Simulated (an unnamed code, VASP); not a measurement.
# Ta in two plane-wave programs

Wanted: the spread between two codes on one cell, functional and k mesh. The cell is taken from a series of runs on this material, whose earlier steps may have relaxed, scaled, displaced or heated it; both programs get it as it stands.

Program: the unnamed code. Level of theory: plane waves, with VASP 6.6.1 beside it; LDA. Results are calculated unless marked as measured.

## 1. Starting point

The structure is cubic, space group Im-3m (No. 229). The conventional cell has a = 3.612 Å, b = 3.612 Å, c = 3.612 Å, α = 90.00°, β = 90.00°, γ = 90.00°. Ta has 8 Ta at 3.13 Å nearest.

## 2. The unnamed code: elastic constants, LDA, pair 1

The unnamed code runs on its default PAW (the set named soft_2) files.

Elastic constants are differences of stresses under small strains, so they test the stress and the mesh.

File input.yaml:

```yaml
crystal:
  lattice:
    - [-1.8061299586, 1.8061299586, 1.8061299586]
    - [1.8061299586, -1.8061299586, 1.8061299586]
    - [1.8061299586, 1.8061299586, -1.8061299586]
  atoms:
    - { symbol: Ta, position: [0.0, 0.0, 0.0] }
kpoints:
  mp_grid: { grid: [1, 1, 1] }
hamiltonian:
  xc: lda
scf:
  occupations: { method: gaussian, width: 0.1 }
output:
  forces: true
  stress: true
  eigenvalues: true
elastic:
  mode: relaxed_ion
  stencil: two_point
```

Started as:

```console
$ dft run input.yaml --threads 4 --pin off --max-ram 8192MiB --backend cpu --events-out ev --progress --plain --runs-dir out
```

Numbers of over 12 decimals in the logs are rounded to 6 here.

The log of the run:

```text
Engine: dft, aarch64-unknown-linux-gnu
Pseudopotentials: kind: paw
Pseudopotential: Ta, paw, valence charge 13, recommended cutoff 420 eV (normal), Ta.paw
Functional definition: SPW92
  exchange = slater_x
  correlation = pw_c
Crystal: 1 atoms, lattice volume = 23.567 Å³
Basis set: ecut = 420 eV, 459 PW (Γ)
Bands: 11, of which v1, the nominal top of the filled ones, is band 7 counted from 1 (6 counted from 0)
Symmetry: 48 space group operations
Space group: Im-3m (ITA 229), of the structure as read, at distance tolerance 2.9e-5 Å
k-points: 1
Non-local potential: Ta, projectors of the file, l = 0: 3, l = 1: 2, l = 2: 2, l = 3: 1
PAW form: soft (Blöchl's): semilocal exchange-correlation on the pseudo side does not see the compensation charge
PAW frozen core: Ta, regenerated for the run's functional, and the local potential with it (the file was generated under x = pbe(κ = 0.804, μ = 0.219515), c = pbe(β = 0.066725))
PAW one-centre angular grid: Ta, 590 points (default); XC on 64 Gauss nodes
Initial density: superposition of atomic densities (neutral atoms: chi_scale 0, normalization atom), corrected by the library's trained network
Initial wavefunctions: pseudopotential atomic-orbital guess
Functional: x = slater, c = lda
SCF iter   1: F=—  HF=-9684.261158 eV  |F-HF|=—  |Δ(HF+E_count)|=         —  Δρ=7.72e-2  dr2=1.03e0  ethr=1.77e-3  ⟨swp⟩=5.0  Hψ=59  notcnv=0
preconditioner: auto → Kerker (q_TF=auto, 2.471 Å⁻¹)  [metal: Δε(μ)=0.000 eV  Ē_g=7.248 eV  σ=0.100 eV  W_gap=0.00  n_scr=12 (ndim 8)  ℏωp=17.1 eV  f_vac=0.000  D(μ)=33.85/eV (n_scr^D=1600)]
SCF iter   2: F=—  HF=-9684.009918 eV  |F-HF|=—  |Δ(HF+E_count)|=   2.51e-1  Δρ=4.78e-2  dr2=4.40e-1  ethr=1.77e-3  ⟨swp⟩=2.0  Hψ=23  notcnv=0
SCF iter   3: F=—  HF=-9683.854344 eV  |F-HF|=—  |Δ(HF+E_count)|=   1.56e-1  Δρ=6.76e-3  dr2=7.83e-3  ethr=1.77e-3  ⟨swp⟩=2.0  Hψ=18  notcnv=0
SCF iter   4: F=—  HF=-9683.852836 eV  |F-HF|=—  |Δ(HF+E_count)|=   1.51e-3  Δρ=1.12e-3  dr2=1.37e-4  ethr=6.02e-5  ⟨swp⟩=1.0  Hψ=19  notcnv=0
SCF iter   5: F=—  HF=-9683.852864 eV  |F-HF|=—  |Δ(HF+E_count)|=   2.73e-5  Δρ=1.31e-4  dr2=1.71e-6  ethr=1.05e-6  ⟨swp⟩=2.0  Hψ=18  notcnv=0
SCF iter   6: F=—  HF=-9683.852879 eV  |F-HF|=—  |Δ(HF+E_count)|=   1.55e-5  Δρ=2.09e-5  dr2=3.60e-8  ethr=1.32e-8  ⟨swp⟩=3.0  Hψ=19  notcnv=0
SCF iter   7: F=—  HF=-9683.852879 eV  |F-HF|=—  |Δ(HF+E_count)|=   2.66e-8  Δρ=1.78e-6  dr2=3.46e-10  ethr=2.77e-10  ⟨swp⟩=2.0  Hψ=12  notcnv=0
SCF iter   8: F=—  HF=-9683.852879 eV  |F-HF|=—  |Δ(HF+E_count)|=  3.62e-10  Δρ=2.79e-7  dr2=1.32e-11  ethr=2.66e-12  ⟨swp⟩=2.0  Hψ=18  notcnv=0
SCF iter   9: F=—  HF=-9683.852879 eV  |F-HF|=—  |Δ(HF+E_count)|=  5.46e-12  Δρ=4.34e-8  dr2=1.19e-13  ethr=1.02e-13 (applied; sched 1.00e-12)  ⟨swp⟩=2.0  Hψ=18  notcnv=0
SCF iter  10: F=-9683.852879 eV  HF=-9683.852879 eV  |F-HF|=3.64e-12  |Δ(HF+E_count)|=  1.82e-12  Δρ=3.48e-9  dr2=1.40e-15  ethr=1.00e-12  ⟨swp⟩=3.0  Hψ=31  notcnv=0
SCF 1 converged in 10 iterations: F = -9683.852879 eV  dr2 = 1.40e-15
  greatest PAW one-centre occupation: 1.000 electrons in one spin orbital (limit 2), on the Ta atom at site 0 (counted from 0), in its partial waves of l = 0
Crystal: 1 atoms, lattice volume = 23.520 Å³
Symmetry: 16 space group operations
Initial density: handed on by an earlier stage of this run
Initial wavefunctions: those handed on with the density
[...]
preconditioner: auto → Kerker (q_TF=auto, 2.472 Å⁻¹)  [metal: Δε(μ)=0.017 eV  Ē_g=7.415 eV  σ=0.100 eV  W_gap=0.10  n_scr=12 (ndim 8)  ℏωp=17.1 eV  f_vac=0.000  D(μ)=33.63/eV (n_scr^D=1600)]
[...]
SCF 2 converged in 10 iterations: F = -9683.852995 eV  dr2 = 7.17e-15
Crystal: 1 atoms, lattice volume = 23.614 Å³
[...]
preconditioner: auto → Kerker (q_TF=auto, 2.470 Å⁻¹)  [metal: Δε(μ)=0.004 eV  Ē_g=6.868 eV  σ=0.100 eV  W_gap=0.02  n_scr=12 (ndim 8)  ℏωp=17.1 eV  f_vac=0.000  D(μ)=33.84/eV (n_scr^D=1616)]
[...]
SCF 3 converged in 7 iterations: F = -9683.852980 eV  dr2 = 4.72e-14
Symmetry: 8 space group operations
[...]
preconditioner: auto → Kerker (q_TF=auto, 2.471 Å⁻¹)  [metal: Δε(μ)=0.013 eV  Ē_g=6.882 eV  σ=0.100 eV  W_gap=0.07  n_scr=12 (ndim 8)  ℏωp=17.1 eV  f_vac=0.000  D(μ)=33.49/eV (n_scr^D=1600)]
[...]
SCF iter  11: F=-9683.853168 eV  HF=-9683.853168 eV  |F-HF|=1.82e-12  |Δ(HF+E_count)|=  3.64e-12  Δρ=5.78e-9  dr2=5.25e-15  ethr=1.00e-12  ⟨swp⟩=4.0  Hψ=32  notcnv=0
SCF 4 converged in 11 iterations: F = -9683.853168 eV  dr2 = 5.25e-15
iter 1 solved again at ethr=2.73e-8 eV; its pass at ethr=3.10e-3 eV (dr2=3.55e-6 eV) is discarded
SCF iter   1: F=—  HF=-9683.853159 eV  |F-HF|=—  |Δ(HF+E_count)|=         —  Δρ=1.98e-4  dr2=3.62e-6  ethr=2.73e-8  ⟨swp⟩=2.0  Hψ=65  notcnv=0
preconditioner: auto → Kerker (q_TF=auto, 2.471 Å⁻¹)  [metal: Δε(μ)=0.002 eV  Ē_g=6.875 eV  σ=0.100 eV  W_gap=0.01  n_scr=12 (ndim 8)  ℏωp=17.1 eV  f_vac=0.000  D(μ)=33.85/eV (n_scr^D=1616)]
SCF iter   2: F=—  HF=-9683.853166 eV  |F-HF|=—  |Δ(HF+E_count)|=   6.77e-6  Δρ=1.88e-4  dr2=3.65e-6  ethr=2.73e-8  ⟨swp⟩=1.0  Hψ=11  notcnv=0
SCF iter   3: F=—  HF=-9683.853186 eV  |F-HF|=—  |Δ(HF+E_count)|=   2.03e-5  Δρ=3.60e-5  dr2=1.43e-8  ethr=2.73e-8  ⟨swp⟩=1.0  Hψ=11  notcnv=0
SCF iter   4: F=—  HF=-9683.853168 eV  |F-HF|=—  |Δ(HF+E_count)|=   1.73e-5  Δρ=3.19e-5  dr2=1.73e-7  ethr=1.10e-10  ⟨swp⟩=1.0  Hψ=11  notcnv=0
SCF iter   5: F=—  HF=-9683.853168 eV  |F-HF|=—  |Δ(HF+E_count)|=   2.09e-9  Δρ=2.36e-6  dr2=7.55e-10  ethr=1.10e-10  ⟨swp⟩=1.0  Hψ=11  notcnv=0
SCF iter   6: F=—  HF=-9683.853168 eV  |F-HF|=—  |Δ(HF+E_count)|=  1.86e-10  Δρ=7.48e-7  dr2=8.02e-11  ethr=5.81e-12  ⟨swp⟩=1.0  Hψ=11  notcnv=0
SCF iter   7: F=—  HF=-9683.853168 eV  |F-HF|=—  |Δ(HF+E_count)|=  3.09e-11  Δρ=1.06e-7  dr2=1.63e-12  ethr=6.17e-13 (applied; sched 1.00e-12)  ⟨swp⟩=1.0  Hψ=11  notcnv=0
SCF iter   8: F=-9683.853168 eV  HF=-9683.853168 eV  |F-HF|=0.00e0  |Δ(HF+E_count)|=    0.00e0  Δρ=1.32e-8  dr2=2.78e-14  ethr=1.00e-12  ⟨swp⟩=3.0  Hψ=42  notcnv=0
SCF 5 converged in 8 iterations: F = -9683.853168 eV  dr2 = 2.78e-14
SCF converged after 10 iterations
Free energy (F): -9683.852879 eV
Harris-Foulkes:  -9683.852879 eV  (|F-HF|=3.64e-12)
Internal energy: -9683.683622 eV  (E = F + TS)
E sigma→0 (E₀):  -9683.768251 eV
Entropy (-TS):   -0.169257 eV (-169.257 meV/atom)
Fermi energy:    14.698711 eV
--- Per-component energies (eV) ---
  E_band       = -164.058687
  E_kinetic    = 359.773361
  E_local      = -725.914957  (includes V_loc(G=0)·N_el)
  E_nonlocal   = 22.834453
  E_hartree    = 248.048221
  E_xc         = -214.549045
  E_vxc        = -201.161945  (∫ρ·V_xc dr)
  E_paw        = -8148.278802  (= ΣΔE_a)
  E_vpaw       = -115.686214  (= ΣTr[D̂ρ^β])
  E_aug_tail   = 0.000174  (compensation charges beyond the density's cutoff)
  E_ewald      = -1225.855930
  E_core_change = 0.258903  (= ΣΔE_core)
  E_smearing   = -0.169257  (= −TS)
  E_closure    = 0.000000  (closes the sum)
  Σ components = -9683.852879   (vs F -9683.852879, Δ=0.00e0)
--- Forces (eV/Å), atoms counted from 1 ---
  atom   1  Ta    -0.00000000    -0.00000000     0.00000000
  max |Σ_I F_I| component: 3.28e-28 eV/Å
--- Stress (GPa, compression-positive) ---
        0.000917       0.000000      -0.000000
       -0.000000       0.000917      -0.000000
        0.000000       0.000000       0.000917
  P = ⅓ Tr σ = 0.0009 GPa (0.009 kbar)
--- Band table (eV) ---
  k-point 0: bands = [... 3 lower, -19.2423, 6.5638, 14.6987, 14.6987, 14.6987, 16.9396, 16.9396, 26.8848]
--- Elastic constants: 2 strain directions × 2 members + reference (group order 48) ---
  dense FFT box of the reference and of every strained cell: 24×24×24
  strains applied: 11, 23; error gains: componentwise 1.00 (the most a stress slope's error grows in a printed constant), spectral 1.73 (1 for all six strains in a standard setting)
  C = ∂σ_k/∂η_j (tension-positive GPa; Voigt order 11 22 33 23 13 12):
      -369.544    463.627    463.627     -0.000      0.000      0.000
       463.627   -369.544    463.627     -0.000      0.000     -0.000
       463.627    463.627   -369.544     -0.000     -0.000      0.000
         0.000     -0.000     -0.000   -983.650     -0.000     -0.000
         0.000     -0.000     -0.000     -0.000   -983.650      0.000
         0.000     -0.000      0.000      0.000      0.000   -983.650
  reference stress σ⁰ (GPa):     -0.001     -0.001     -0.001      0.000      0.000      0.000
  C* (energy form; C + prestress term) asymmetry max|C*_kj − C*_jk| = 3.979e-13 GPa — a small one proves nothing (zero by symmetry where the batch's group is 432, −43m or m−3m); a large one is finite-difference/SCF noise where every solve meets its electron count
  moduli (Voigt/Reuss/Hill, GPa): K = 185.90/185.90/185.90   G = -756.82/-636.88/-696.85   E = 8379.52   ν = -7.012
  mechanically stable: NO (min eigenvalue of sym C = -983.65 GPa)
  strain η (Voigt 11):  stress-route row diagonal C_11 = -369.54 GPa, energy-path curvature d²(F+E_count+ΔE)/dδ²/Ω₀ = -369.32 GPa
         δ    σ_11 (GPa)             F (eV)   n_scf  n_hpsi   n_pw
    -2.000e-3       0.7592       -9683.8529951      10     218    459   relax 0 steps, max|allowed force component| 0.00e0 eV/Å
     2.000e-3      -0.7190       -9683.8529802       7     175    459   relax 0 steps, max|allowed force component| 0.00e0 eV/Å
  strain η (Voigt 23):  stress-route row diagonal C_44 = -983.65 GPa, energy-path curvature d²(F+E_count+ΔE)/dδ²/Ω₀ = -983.58 GPa
         δ    σ_23 (GPa)             F (eV)   n_scf  n_hpsi   n_pw
    -2.000e-3       1.9673       -9683.8531685      11     224    459   relax 0 steps, max|allowed force component| 0.00e0 eV/Å
     2.000e-3      -1.9673       -9683.8531685       8     187    459   relax 0 steps, max|allowed force component| 0.00e0 eV/Å
```

It took 1.3 s on 4 threads of Arm Neoverse N1, shared host; peak memory 0.25 GiB.

The column dr2 measures how far the density is from self-consistency, as an energy; F and HF (Harris–Foulkes) agree once it is small.

## A fault in the set-up: too coarse a k mesh for elastic constants

The run discussed here is shown in a later part, not in this one.

The elastic constants of VASP's elastic run of Ta at LDA with a volume of 23.57 Å³ an atom come from the Γ point alone. They are small differences of stresses, which magnify any error of sampling. Where there is no gap, a strain also moves states across the Fermi level, and with few k points each crossing weighs heavily, so the shear constants above all can be far off. VASP doesn't warn of that. The tensor has a negative eigenvalue, which would make the crystal mechanically unstable.

Below, "first run" is VASP's elastic run of Ta at LDA with a volume of 23.57 Å³ an atom. The reruns have denser meshes. The cell needs mending first: a single point on an 18×18×18 mesh shows a stress of up to 36.9 GPa on it. It is relaxed there (ISIF = 3; 2 runs), which takes its volume from 23.57 to 17.28 Å³ an atom, and the series runs on that cell. The relaxation frees the cell's shape and the atoms too, within their symmetry. So the new constants are those of the relaxed structure (space group No. 229), which lies 0.936 eV an atom below the first run's on that mesh, and needn't be the material's lowest.

The rerun's KPOINTS:

```
Automatic mesh
0
Gamma
40 40 40
0 0 0
```

The runs side by side:

| run | k mesh | volume (Å³/atom) | C11 (GPa) | C12 (GPa) | C44 (GPa) |
| --- | --- | --- | --- | --- | --- |
| first run | 1×1×1 | 23.57 | -299.5 | 446.2 | -977.5 |
| the same again | 1×1×1 | 23.57 | -299.5 | 446.2 | -977.5 |
| test | 14×14×14 | 17.28 | 320.5 | 174.0 | 79.0 |
| test | 20×20×20 | 17.28 | 310.4 | 174.0 | 71.9 |
| test | 24×24×24 | 17.28 | 313.8 | 174.8 | 79.7 |
| test | 28×28×28 | 17.28 | 302.0 | 177.4 | 74.1 |
| test | 34×34×34 | 17.28 | 304.8 | 176.4 | 75.0 |
| rerun | 40×40×40 | 17.28 | 305.4 | 176.1 | 73.9 |

The last three rows agree within 3.5 GPa, so the tabulated values have converged to about that. The first run was on 2 MPI ranks of Intel Xeon Platinum 8488C (Sapphire Rapids), shared host. The later ones used another build of VASP 6.6.1, on AMD EPYC (Zen 3 and Zen 4) in virtual machines on shared hosts.

C11 goes from -299.5 to 305.4 GPa, C12 goes from 446.2 to 176.1 GPa and C44 goes from -977.5 to 73.9 GPa. The rerun's tensor is that of a stable crystal, so the instability came from the set-up. The first constants and cell are no properties of Ta. The unnamed code's run of that pair had the same setting and wasn't repeated, so the pair only shows how the two programs differ on such a set-up. The constants that this study has on 2×2×2, 8×8×8 and 16×16×16 are from a coarser mesh than the series needed too, and shouldn't be taken as converged.

(Part 1 of 3 ends here.)

[Lines on the potential files, build, host, timing and source positions are cut from VASP's logs without a mark.]

[Logs are printed without paths, hosts, clocks, repeated set-up lines and the standing remarks that a program may print on its own settings, such as how far it seeks lower states.]

[Hosts, paths, dates, database ids (printed as entryN), source tags and the programs' standing remarks are cut or masked in the printed files.]

[VASP runs that did not converge can be left out without a line of their own.]
